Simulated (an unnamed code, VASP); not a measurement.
# PtSe2: VASP beside the unnamed code

Wanted: the spread between two codes on one cell, functional and k mesh. The cell is taken from a series of runs on this material, whose earlier steps may have relaxed, scaled, displaced or heated it; both programs get it as it stands.

Program: the unnamed code. Level of theory: plane waves, with VASP 6.6.1 beside it; PBE. Results are calculated unless marked as measured.

## 1. Starting point

The cell holds 3 atoms: 1 Pt and 2 Se. Cell: a = 3.861 Å, b = 3.861 Å, c = 29.927 Å, α = 90.0°, β = 90.0°, γ = 120.0°. Vacuum lies along c.

Structure file:

```xyz
3
Lattice="3.8606 0.0000 0.0000 -1.9303 3.3434 0.0000 0.0000 0.0000 29.9272" Properties=species:S:1:pos:R:3
Pt    0.0000    0.0000   10.0000
Se    0.0000    2.2289   11.2473
Se    1.9303    1.1145    8.7527
```

## 2. VASP: zone-centre phonons, PBE, pair 1

Second derivatives magnify differences that forces hide, and they need a tight electronic threshold.

Lines of VASP's logs that name or quote its potential files are left out.

INCAR

```
SYSTEM = PtSe2
PREC = Accurate
ENCUT = 500
EDIFF = 1E-08
NELM = 120
ISMEAR = 0
SIGMA = 0.01
LREAL = .FALSE.
ALGO = Normal
GGA = PE
NBANDS = 17
LASPH = .TRUE.
LORBIT = 11
LWAVE = .FALSE.
LCHARG = .FALSE.
ISIF = 2
LDIPOL = .TRUE.
IDIPOL = 3
DIPOL = 0.5 0.5 0.334
LVHAR = .TRUE.
IBRION = 8
GGA_COMPAT = .FALSE.
EFERMI = MIDGAP
NELMDL = -8
KPAR = 2
```

POSCAR

```
PtSe2
1.0
    3.8606001415      0.0000000000      0.0000000000
   -1.9303000708      3.3433777964      0.0000000000
    0.0000000000      0.0000000000     29.9272000000
Pt Se
1 2
Direct
    0.0000000000      0.0000000000      0.3341441899
    0.3333333333      0.6666666667      0.3758203613
    0.6666666667      0.3333333333      0.2924680185
```

KPOINTS

```
Automatic mesh
0
Gamma
9 9 1
0 0 0
```

PAW data sets: Pt and Se (PBE family, release 64).

Run with:

```sh
> mpirun -np 2 vasp_std
```

Numbers of over 12 decimals in the logs are rounded to 6 here.

Output:

```text
[banner, memory and clock lines left out]
running    2 mpi-ranks, on    1 nodes
 distrk:  each k-point on    1 cores,    2 groups
 distr:  one band on    1 cores,    1 groups

 POSCAR found type information on POSCAR PtSe
 POSCAR found :  2 types and       3 ions
 LDA part: xc-table for (Slater+PW92), standard interpolation
 POSCAR, INCAR and KPOINTS ok, starting setup
 FFT: planning ... GRIDC
 FFT: planning ... GRID_SOFT
 FFT: planning ... GRID
 WAVECAR not read
 entering main loop
       N       E                     dE             d eps       ncg     rms          rms(c)
DAV:   1     0.169826305891E+03    0.16983E+03   -0.64480E+03   408   0.863E+02
DAV:   2     0.529993140324E+01   -0.16453E+03   -0.15540E+03   704   0.149E+02
DAV:   3    -0.147436652216E+02   -0.20044E+02   -0.19947E+02   489   0.682E+01
DAV:   4    -0.150851517680E+02   -0.34149E+00   -0.34062E+00   556   0.106E+01
DAV:   5    -0.150911463747E+02   -0.59946E-02   -0.59898E-02   558   0.130E+00
DAV:   6    -0.150913266844E+02   -0.18031E-03   -0.18029E-03   573   0.208E-01
DAV:   7    -0.150913355111E+02   -0.88268E-05   -0.88266E-05   623   0.391E-02
DAV:   8    -0.150913358428E+02   -0.33171E-06   -0.33172E-06   580   0.582E-03    0.111E+01
DAV:   9    -0.144913992630E+02    0.59994E+00   -0.53573E+00   490   0.208E+01    0.659E+00
DAV:  10    -0.142774161763E+02    0.21398E+00   -0.14866E+00   466   0.116E+01    0.298E+00
DAV:  11    -0.142404606968E+02    0.36955E-01   -0.10505E-01   549   0.275E+00    0.739E-01
DAV:  12    -0.142351402171E+02    0.53205E-02   -0.24482E-02   567   0.135E+00    0.200E-01
DAV:  13    -0.142353367084E+02   -0.19649E-03   -0.18106E-03   547   0.275E-01    0.137E-01
DAV:  14    -0.142354821827E+02   -0.14547E-03   -0.22233E-04   536   0.136E-01    0.631E-02
[...]
DAV:  23    -0.142355514461E+02   -0.14073E-05   -0.20413E-08   439   0.778E-04    0.310E-04
DAV:  24    -0.142355525857E+02   -0.11395E-05   -0.21058E-08   435   0.328E-04    0.344E-04
DAV:  25    -0.142355529695E+02   -0.38381E-06   -0.87413E-09   435   0.322E-04    0.522E-05
DAV:  26    -0.142355532345E+02   -0.26499E-06   -0.18310E-09   432   0.149E-04    0.768E-05
DAV:  27    -0.142355533140E+02   -0.79566E-07    0.53552E-10   417   0.551E-05    0.359E-05
DAV:  28    -0.142355534206E+02   -0.10662E-06   -0.45444E-10   387   0.871E-05    0.442E-05
DAV:  29    -0.142355534338E+02   -0.13170E-07    0.80782E-10   442   0.389E-05    0.786E-06
DAV:  30    -0.142355534416E+02   -0.78323E-08    0.84924E-10   356   0.192E-05
   1 F= -.14235553E+02 E0= -.14235553E+02  d E =0.000000E+00
 Linear response reoptimize wavefunctions to high precision
DAV:   1    -0.142355534432E+02   -0.15850E-08    0.86305E-10   422   0.101E-05
DAV:   2    -0.142355534434E+02   -0.13097E-09    0.87988E-10   427   0.232E-06
DAV:   3    -0.142355534434E+02   -0.14552E-10    0.87894E-10   396   0.847E-07
 Linear response DOF=           4
 Linear response progress:
  Degree of freedom:   1/  4
       N       E                     dE             d eps       ncg     rms          rms(c)
RMM:   1    -0.253787995630E+00   -0.25379E+00   -0.25260E-01  1537   0.330E+00
RMM:   2    -0.247455742745E+00    0.63323E-02   -0.75412E-03  1315   0.519E-01    0.204E-01
RMM:   3    -0.247300636177E+00    0.15511E-03   -0.43096E-04  1287   0.125E-01    0.124E-01
RMM:   4    -0.247809191397E+00   -0.50856E-03   -0.69408E-04  1340   0.146E-01    0.218E-02
RMM:   5    -0.247784388638E+00    0.24803E-04   -0.40177E-05  1348   0.391E-02    0.987E-03
RMM:   6    -0.247785412044E+00   -0.10234E-05   -0.10414E-05  1403   0.174E-02    0.184E-03
RMM:   7    -0.247773472014E+00    0.11940E-04   -0.14494E-06  1422   0.663E-03    0.117E-03
RMM:   8    -0.247765582528E+00    0.78895E-05   -0.25677E-07  1415   0.196E-03    0.235E-04
RMM:   9    -0.247763118874E+00    0.24637E-05   -0.29535E-07  1509   0.759E-04    0.197E-04
RMM:  10    -0.247763743941E+00   -0.62507E-06   -0.20149E-07  1464   0.481E-04    0.367E-05
RMM:  11    -0.247764098996E+00   -0.35505E-06   -0.60681E-08  1520   0.115E-04    0.151E-05
RMM:  12    -0.247764239883E+00   -0.14089E-06   -0.27890E-08  1500   0.355E-05    0.202E-06
RMM:  13    -0.247764248778E+00   -0.88950E-08    0.53472E-09  1581   0.108E-05    0.294E-06
 first order change of Fermi-energy   0.33680E-03
 force on displaced ion       1 direction 1 : -12.428   0.000   0.000
 Linear response progress:
  Degree of freedom:   2/  4
       N       E                     dE             d eps       ncg     rms          rms(c)
RMM:   1    -0.313949865068E+00   -0.31395E+00   -0.44126E-01   912   0.348E+00
RMM:   2    -0.284282114560E+00    0.29668E-01   -0.18286E-02   721   0.759E-01    0.405E-01
RMM:   3    -0.277698093856E+00    0.65840E-02   -0.39414E-02   738   0.748E-01    0.305E-01
RMM:   4    -0.272967257798E+00    0.47308E-02   -0.42648E-03   695   0.269E-01    0.953E-02
RMM:   5    -0.273292938542E+00   -0.32568E-03   -0.65227E-04   728   0.120E-01    0.328E-02
RMM:   6    -0.273578663672E+00   -0.28573E-03   -0.36511E-05   733   0.325E-02    0.129E-02
RMM:   7    -0.273610200869E+00   -0.31537E-04   -0.10050E-05   721   0.143E-02    0.416E-03
RMM:   8    -0.273638087575E+00   -0.27887E-04   -0.47656E-06   731   0.773E-03    0.194E-03
RMM:   9    -0.273669383416E+00   -0.31296E-04   -0.19648E-06   731   0.437E-03    0.123E-03
RMM:  10    -0.273700158492E+00   -0.30775E-04   -0.12875E-06   727   0.305E-03    0.645E-04
RMM:  11    -0.273723393710E+00   -0.23235E-04   -0.14365E-06   760   0.263E-03    0.394E-04
RMM:  12    -0.273725558069E+00   -0.21644E-05   -0.48034E-07   776   0.176E-03    0.163E-04
RMM:  13    -0.273725726163E+00   -0.16809E-06   -0.24109E-07   762   0.576E-04    0.103E-04
RMM:  14    -0.273724898304E+00    0.82786E-06    0.13526E-06   791   0.675E-04    0.759E-05
RMM:  15    -0.273723615575E+00    0.12827E-05    0.69695E-07   759   0.267E-04    0.456E-05
RMM:  16    -0.273722006048E+00    0.16095E-05    0.11453E-06   781   0.179E-04    0.264E-05
RMM:  17    -0.273721456788E+00    0.54926E-06    0.34792E-07   756   0.596E-05    0.110E-05
RMM:  18    -0.273720614653E+00    0.84214E-06    0.15466E-07   772   0.722E-05    0.662E-06
RMM:  19    -0.273720553880E+00    0.60773E-07    0.12409E-07   754   0.186E-05    0.373E-06
RMM:  20    -0.273720608244E+00   -0.54363E-07   -0.17745E-08   758   0.168E-05    0.196E-06
RMM:  21    -0.273720614647E+00   -0.64037E-08    0.29995E-09   732   0.643E-06    0.782E-07
 first order change of Fermi-energy   0.18574E+00
 force on displaced ion       1 direction 3 :   0.000   0.000 -14.771
 Linear response progress:
  Degree of freedom:   3/  4
       N       E                     dE             d eps       ncg     rms          rms(c)
RMM:   1    -0.768623441116E-01   -0.76862E-01    0.62254E-02  3343   0.150E+00
RMM:   2    -0.760458559973E-01    0.81649E-03   -0.22003E-03  2221   0.244E-01    0.104E-01
RMM:   3    -0.760229198739E-01    0.22936E-04   -0.10673E-04  2260   0.521E-02    0.597E-02
RMM:   4    -0.760483117897E-01   -0.25392E-04   -0.29144E-05  2382   0.365E-02    0.593E-03
RMM:   5    -0.760403199604E-01    0.79918E-05   -0.89954E-07  2476   0.601E-03    0.206E-03
RMM:   6    -0.760350565329E-01    0.52634E-05   -0.43235E-07  2502   0.228E-03    0.407E-04
RMM:   7    -0.760358709045E-01   -0.81437E-06   -0.10966E-07  2517   0.693E-04    0.137E-04
RMM:   8    -0.760360074363E-01   -0.13653E-06   -0.44332E-08  2558   0.227E-04    0.634E-05
RMM:   9    -0.760359706533E-01    0.36783E-07   -0.40752E-08  2533   0.827E-05    0.340E-05
RMM:  10    -0.760359370681E-01    0.33585E-07   -0.27614E-08  2490   0.764E-05    0.660E-06
RMM:  11    -0.760359553775E-01   -0.18309E-07   -0.41702E-08  2647   0.155E-05    0.417E-06
RMM:  12    -0.760359712057E-01   -0.15828E-07   -0.12735E-08  2493   0.774E-06    0.197E-06
RMM:  13    -0.760359797300E-01   -0.85243E-08   -0.10708E-08  2375   0.602E-06    0.449E-07
 first order change of Fermi-energy   0.27605E-03
 force on displaced ion       2 direction 1 :  -7.085   0.000   0.002
 Linear response progress:
  Degree of freedom:   4/  4
       N       E                     dE             d eps       ncg     rms          rms(c)
RMM:   1    -0.114929302319E+00   -0.11493E+00    0.29234E-02  1053   0.149E+00
RMM:   2    -0.107790765328E+00    0.71385E-02   -0.41143E-03   718   0.371E-01    0.222E-01
RMM:   3    -0.105839884804E+00    0.19509E-02   -0.11998E-02   742   0.391E-01    0.193E-01
RMM:   4    -0.104231074765E+00    0.16088E-02   -0.12712E-03   707   0.150E-01    0.760E-02
RMM:   5    -0.104195304099E+00    0.35771E-04   -0.31520E-04   731   0.726E-02    0.160E-02
RMM:   6    -0.104330897265E+00   -0.13559E-03   -0.75969E-06   737   0.142E-02    0.800E-03
RMM:   7    -0.104413342472E+00   -0.82445E-04   -0.25785E-06   741   0.729E-03    0.325E-03
RMM:   8    -0.104459030755E+00   -0.45688E-04   -0.89775E-07   723   0.362E-03    0.165E-03
RMM:   9    -0.104493084344E+00   -0.34054E-04   -0.83746E-07   739   0.318E-03    0.981E-04
RMM:  10    -0.104532334030E+00   -0.39250E-04   -0.12189E-06   729   0.284E-03    0.583E-04
RMM:  11    -0.104551602887E+00   -0.19269E-04   -0.10070E-06   749   0.205E-03    0.264E-04
RMM:  12    -0.104555499801E+00   -0.38969E-05   -0.21677E-07   773   0.880E-04    0.163E-04
RMM:  13    -0.104557354046E+00   -0.18542E-05    0.14103E-06   767   0.729E-04    0.727E-05
RMM:  14    -0.104556480809E+00    0.87324E-06    0.98247E-08   790   0.428E-04    0.440E-05
RMM:  15    -0.104555478277E+00    0.10025E-05   -0.48668E-07   785   0.269E-04    0.286E-05
RMM:  16    -0.104554424476E+00    0.10538E-05    0.12726E-07   773   0.106E-04    0.132E-05
RMM:  17    -0.104553665355E+00    0.75912E-06    0.52102E-09   766   0.686E-05    0.695E-06
RMM:  18    -0.104553411325E+00    0.25403E-06    0.23140E-08   756   0.343E-05    0.274E-06
RMM:  19    -0.104553352402E+00    0.58923E-07    0.26537E-08   723   0.190E-05    0.149E-06
RMM:  20    -0.104553385904E+00   -0.33502E-07    0.23917E-08   671   0.891E-06    0.860E-07
RMM:  21    -0.104553432179E+00   -0.46274E-07    0.10611E-08   673   0.742E-06    0.544E-07
RMM:  22    -0.104553492831E+00   -0.60653E-07    0.31783E-09   651   0.606E-06    0.274E-07
RMM:  23    -0.104553518548E+00   -0.25717E-07    0.48918E-09   593   0.496E-06    0.132E-07
RMM:  24    -0.104553528892E+00   -0.10343E-07   -0.89168E-10   594   0.481E-06    0.608E-08
 first order change of Fermi-energy  -0.51975E+00
 force on displaced ion       2 direction 3 :  -0.000   0.000  -9.125
 Linear response finished
```

OUTCAR, selected parts (step 2):

```text
ion  position               nearest neighbor table
   1  0.000  0.000  0.334-   2 2.55   3 2.55   3 2.55   2 2.55   3 2.55   2 2.55
   2  0.333  0.667  0.376-   1 2.55   1 2.55   1 2.55
   3  0.667  0.333  0.292-   1 2.55   1 2.55   1 2.55

  LATTYP: Found a hexagonal cell.
 ALAT       =     3.8606001415
 C/A-ratio  =     7.7519553704

 Subroutine GETGRP returns: Found 12 space group operations
 (whereof  6 operations were pure point group operations)

The static configuration has the point symmetry C_3v.
 The point group associated with its full space group is D_3d.

 Found     12 irreducible k-points:

   k-points           NKPTS =     12   k-points in BZ     NKDIM =     12   number of bands    NBANDS=     17

   dimension x,y,z NGX =    28 NGY =   28 NGZ =  224
   dimension x,y,z NGXF=    56 NGYF=   56 NGZF=  448

   ENCUT  =  500.0 eV  36.75 Ry    6.06 a.u.   7.04  7.04 54.56*2*pi/ulx,y,z

   NELECT =      22.0000    total number of electrons

 k-points in reciprocal lattice and weights: Automatic mesh
   0.00000000  0.00000000  0.00000000       0.012
   0.11111111 -0.00000000  0.00000000       0.074
   0.22222222  0.00000000  0.00000000       0.074
   0.33333333 -0.00000000  0.00000000       0.074
   0.44444444  0.00000000  0.00000000       0.074
   0.11111111  0.11111111  0.00000000       0.074
   0.22222222  0.11111111  0.00000000       0.148
   0.33333333  0.11111111  0.00000000       0.148
   0.44444444  0.11111111  0.00000000       0.074
   0.22222222  0.22222222  0.00000000       0.074
   0.33333333  0.22222222  0.00000000       0.148
   0.33333333  0.33333333  0.00000000       0.025

 dipolmoment           0.000000      0.000000     -0.000000 electrons x Angstroem

 average (electrostatic) potential at core
       1 -78.0273       2 -62.0806       3 -62.0806

  Total       -2.0476009     -2.0476009     -0.0190307      0.0000000     -0.0000000      0.0000000
  in kB       -8.4927731     -8.4927731     -0.0789331      0.0000000     -0.0000000      0.0000000
  external PRESSURE =      -5.6881598 kB  Pullay stress =       0.0000000 kB

  energy-cutoff  :      500.00
  volume of cell :      386.28
      direct lattice vectors                 reciprocal lattice vectors
     3.860600141  0.000000000  0.000000000     0.259027085  0.149549357  0.000000000
    -1.930300071  3.343377796  0.000000000     0.000000000  0.299098714  0.000000000
     0.000000000  0.000000000 29.927200000     0.000000000  0.000000000  0.033414419

 POSITION                                       TOTAL-FORCE (eV/Angst)
 -----------------------------------------------------------------------------------
      0.00000      0.00000     10.00000        -0.000000      0.000000      0.000000
     -0.00000      2.22892     11.24725         0.000000      0.000000     -0.002130
      1.93030      1.11446      8.75275        -0.000000      0.000000      0.002130
 -----------------------------------------------------------------------------------
    total drift:                               -0.000000      0.000000     -0.000031

 Eigenvectors and eigenvalues of the dynamical matrix
 ----------------------------------------------------

   1 f  =    6.545746 THz    41.128138 2PiTHz  218.342599 cm-1    27.071020 meV
             X         Y         Z           dx          dy          dz
      0.000000  0.000000 10.000000     0.000000    0.000000   -0.657303
     -0.000000  2.228919 11.247251    -0.000000   -0.000000    0.532895
      1.930300  1.114459  8.752749    -0.000000   -0.000000    0.532895

   2 f  =    5.898191 THz    37.059427 2PiTHz  196.742473 cm-1    24.392947 meV
             X         Y         Z           dx          dy          dz
      0.000000  0.000000 10.000000    -0.438042    0.505659    0.000000
     -0.000000  2.228919 11.247251     0.344118   -0.397237   -0.000000
      1.930300  1.114459  8.752749     0.344118   -0.397237    0.000000

   3 f  =    5.898191 THz    37.059427 2PiTHz  196.742473 cm-1    24.392947 meV
             X         Y         Z           dx          dy          dz
      0.000000  0.000000 10.000000     0.505659    0.438042    0.000000
     -0.000000  2.228919 11.247251    -0.397237   -0.344118    0.000000
      1.930300  1.114459  8.752749    -0.397237   -0.344118   -0.000000

   4 f  =    5.670848 THz    35.630989 2PiTHz  189.159131 cm-1    23.452733 meV
             X         Y         Z           dx          dy          dz
      0.000000  0.000000 10.000000    -0.000000   -0.000000    0.000000
     -0.000000  2.228919 11.247251     0.000000    0.000000    0.707107
      1.930300  1.114459  8.752749     0.000000    0.000000   -0.707107

   5 f  =    4.964071 THz    31.190176 2PiTHz  165.583574 cm-1    20.529737 meV
             X         Y         Z           dx          dy          dz
      0.000000  0.000000 10.000000    -0.000000   -0.000000   -0.000000
     -0.000000  2.228919 11.247251    -0.462986    0.534457   -0.000000
      1.930300  1.114459  8.752749     0.462986   -0.534457   -0.000000

   6 f  =    4.964071 THz    31.190176 2PiTHz  165.583574 cm-1    20.529737 meV
             X         Y         Z           dx          dy          dz
      0.000000  0.000000 10.000000     0.000000   -0.000000    0.000000
     -0.000000  2.228919 11.247251     0.534457    0.462986   -0.000000
      1.930300  1.114459  8.752749    -0.534457   -0.462986    0.000000

   7 f/i=    0.001220 THz     0.007663 2PiTHz    0.040680 cm-1     0.005044 meV
             X         Y         Z           dx          dy          dz
      0.000000  0.000000 10.000000    -0.624408   -0.403167    0.000000
     -0.000000  2.228919 11.247251    -0.397417   -0.256604    0.000000
      1.930300  1.114459  8.752749    -0.397417   -0.256604    0.000000

   8 f/i=    0.001220 THz     0.007663 2PiTHz    0.040680 cm-1     0.005044 meV
             X         Y         Z           dx          dy          dz
      0.000000  0.000000 10.000000     0.403167   -0.624408   -0.000000
     -0.000000  2.228919 11.247251     0.256604   -0.397417   -0.000000
      1.930300  1.114459  8.752749     0.256604   -0.397417   -0.000000

   9 f/i=    0.101022 THz     0.634739 2PiTHz    3.369728 cm-1     0.417793 meV
             X         Y         Z           dx          dy          dz
      0.000000  0.000000 10.000000    -0.000000    0.000000   -0.753627
     -0.000000  2.228919 11.247251    -0.000000    0.000000   -0.464783
      1.930300  1.114459  8.752749    -0.000000    0.000000   -0.464783

 ELASTIC MODULI CONTR FROM IONIC RELAXATION (kBar)
 Direction    XX          YY          ZZ          XY          YZ          ZX
 --------------------------------------------------------------------------------
 XX        -115.7386    -77.5384   -116.8469      0.0000     45.1313     -0.0000
 YY         -77.5384   -115.7386   -116.8469      0.0000    -45.1313      0.0000
 ZZ        -116.8469   -116.8469   -141.2811      0.0000     -0.0000     -0.0000
 XY           0.0000      0.0000      0.0000    -19.1001      0.0000     42.2462
 YZ          45.1313    -45.1313     -0.0000      0.0000   -106.6401      0.0000
 ZX          -0.0000      0.0000     -0.0000     42.2462      0.0000    -93.4416
 --------------------------------------------------------------------------------

 vacuum level on the upper side and lower side of the slab         1.754         1.754
```

The gap is read on the k-mesh alone, so it is an upper bound where the band edges lie off the mesh. Energies printed during the response cycles are not total energies of the cell.

## A check: the dipole correction in a response run

The input of VASP's phonon run in step 2 combines linear response (IBRION = 8) with the dipole correction (LDIPOL). VASP doesn't warn of that, but in this version the combination can spoil the modes that move atoms along the normal.

The rerun leaves the dipole correction out. Changes to INCAR:

```diff
-LDIPOL = .TRUE.
-IDIPOL = 3
-DIPOL = 0.5 0.5 0.334
-LVHAR = .TRUE.
```

VASP rounds the bands to 20 for these ranks. Before and after:

| run | LDIPOL |
| --- | --- |
| first run | on |
| rerun | off |
| finite displacements | on |

The modes in cm⁻¹, with imaginary ones negative and each column sorted, so that a row need not be the same vibration throughout:

| no. | first run | rerun | finite displacements |
| --- | --- | --- | --- |
| 1 | -3.4 | 0.0 | 0.0 |
| 2 | 0.0 | 0.0 | 0.0 |
| 3 | 0.0 | 0.0 | 0.0 |
| 4 | 165.6 | 165.6 | 165.5 |
| 5 | 165.6 | 165.6 | 165.5 |
| 6 | 189.2 | 188.9 | 188.9 |
| 7 | 196.7 | 196.7 | 196.8 |
| 8 | 196.7 | 196.7 | 196.8 |
| 9 | 218.3 | 217.6 | 217.7 |

Finite displacements (IBRION = 6) are an independent check, and do work with the dipole correction. Row by row, the rerun and that check differ by at most 0.1 cm⁻¹. The first run was on 2 MPI ranks of AMD EPYC 7R43 (Zen 3), shared host. The new runs used another build of VASP 6.6.1, on 8 MPI ranks of AMD EPYC (Zen 4) in a virtual machine, shared host.

Row by row, the first run and the rerun differ by at most 3.4 cm⁻¹. The other numbers above are still those of the first settings.

[end of part 1 of 2]

[Lines on the potential files, build, host, timing and source positions are cut from VASP's logs without a mark.]

[Logs are printed without paths, hosts, clocks, repeated set-up lines and the standing remarks that a program may print on its own settings, such as how far it seeks lower states.]

[Hosts, paths, dates, database ids (printed as entryN), source tags and the programs' standing remarks are cut or masked in the printed files.]

[VASP runs that did not converge can be left out without a line of their own.]
